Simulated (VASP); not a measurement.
Runs of VASP 6.6.1 on MgO. The structure is that of space group Fm-3m (No. 225), or close to it. The cells are those of the table. 

| task | potentials or basis | cell | k mesh | cutoff (eV) | smearing | second run | gap on the mesh (eV) | pressure (GPa) |
| --- | --- | --- | --- | --- | --- | --- | --- | --- |
| single point | VASP PAW LDA potentials, release 64 (Mg, O) | a = 2.956, b = 2.956, c = 2.944 Å, angles 59.9, 59.9, 90.0°, 2 atoms | 10 × 10 × 10 | 520 | gaussian 0.01 eV | - | 4.96 | -2.8 |
| relaxation of cell and atoms | VASP PAW LDA potentials, release 64 (Mg, O) | relaxed from a = 2.982 Å, angles 60.0, 60.0, 90.0°, 2 atoms | 14 × 14 × 14 | 600 | fermi-dirac 0.05 eV | - | 5.15 | 0.0 |
| single point | VASP PAW LDA potentials, release 64 (Mg, O) | a = 2.970, b = 2.970, c = 2.947 Å, angles 59.7, 59.7, 90.0°, 2 atoms | 10 × 10 × 10 | 520 | gaussian 0.01 eV | - | 4.88 | -4.0 |
| single point | VASP PAW LDA potentials, release 64 (Mg, O) | a = 2.882, b = 2.882, c = 2.930 Å, angles 60.5, 60.5, 90.0°, 2 atoms | 10 × 10 × 10 | 520 | gaussian 0.01 eV | - | 5.28 | 3.9 |
| single point | VASP PAW LDA potentials, release 64 (Mg_sv, O) | a = 3.000, b = 3.000, c = 2.954 Å, angles 59.5, 59.5, 90.0°, 2 atoms | 10 × 10 × 10 | 600 | gaussian 0.01 eV | valence_matched | (c) | -4.0 |
| single point | VASP PAW LDA potentials, release 64 (Mg, O) | a = 2.941 Å, angles 60.0, 60.0, 90.0°, 2 atoms | 10 × 10 × 10 | 520 | gaussian 0.01 eV | - | 5.03 | -1.7 |
| single point | VASP PAW LDA potentials, release 64 (Mg, O) | a = 2.926, b = 2.926, c = 2.938 Å, angles 60.1, 60.1, 90.0°, 2 atoms | 10 × 10 × 10 | 520 | gaussian 0.01 eV | - | 5.10 | -0.4 |
| single point | VASP PAW LDA potentials, release 64 (Mg, O) | a = 2.941 Å, angles 60.0, 60.0, 90.0°, 2 atoms | 10 × 10 × 10 | 600 | gaussian 0.01 eV | - | 5.04 | -2.0 |
| single point | VASP PAW LDA potentials, release 64 (Mg_sv, O) | a = 2.941 Å, angles 60.0, 60.0, 90.0°, 2 atoms | 14 × 14 × 14 | 600 | fermi-dirac 0.05 eV | valence_matched | (b) | 0.4 |
| single point | VASP PAW LDA potentials, release 64 (Mg, O) | a = 2.912, b = 2.912, c = 2.935 Å, angles 60.3, 60.3, 90.0°, 2 atoms | 10 × 10 × 10 | 520 | gaussian 0.01 eV | - | 5.16 | 0.9 |
| single point | VASP PAW LDA potentials, release 64 (Mg_sv, O) | a = 2.912, b = 2.912, c = 2.935 Å, angles 60.3, 60.3, 90.0°, 2 atoms | 10 × 10 × 10 | 600 | gaussian 0.01 eV | valence_matched | (a) | 3.0 |

Alike in all rows: level LDA; no spin polarisation.

Question: Estimate the missing entries.

Answer: (a) 5.18; (b) 5.06; (c) 4.74.

Caveats: the cutoff is under 1.25 times the usual one of these potentials, so pressure, stress and relaxed cells hold a basis-set (Pulay) error (some runs).

A k mesh can miss the band edges.

The runs don't all hold the same shells in valence.

Checking the settings:

There is a fault in the input of some of the VASP runs behind these results. With these potentials the plane-wave cutoff is too low for an accurate stress. An incomplete basis shows most in the stress, where it acts as a false pressure (Pulay stress), and so also in a relaxed cell. The usual choice for stresses is about 1.3 times the largest ENMAX.

The runs in the next table were repeated with the change shown and all else as before. No other runs are compared here.

| run | change | quantity | first run | second run |
| --- | --- | --- | --- | --- |
| MgO, LDA, 10×10×10 mesh, Mg_sv, input cell of 8.87 Å³ per atom | ENCUT 600 → 650 | pressure (GPa) | 3.04 | 2.65 |
| MgO, LDA, 10×10×10 mesh, Mg_sv, input cell of 9.25 Å³ per atom | ENCUT 600 → 650 | pressure (GPa) | -3.98 | -4.36 |
| MgO, LDA, 14×14×14 mesh, Mg_sv, input cell of 8.99 Å³ per atom | ENCUT 600 → 650 | pressure (GPa) | 0.39 | 0.00 |

As far as this setting goes, the second runs' values are the better ones. The other settings and the input cells are as before, and weren't tested. What the text above works out from the first values needs another look.

All runs used VASP 6.6.1, the later ones in a build with local bug fixes that don't change this comparison. The second runs took 12 s to 17 s each on one core of an Intel Xeon, on a shared host.

The runs were started with `mpirun -np 1 vasp_std > vasp.out`.
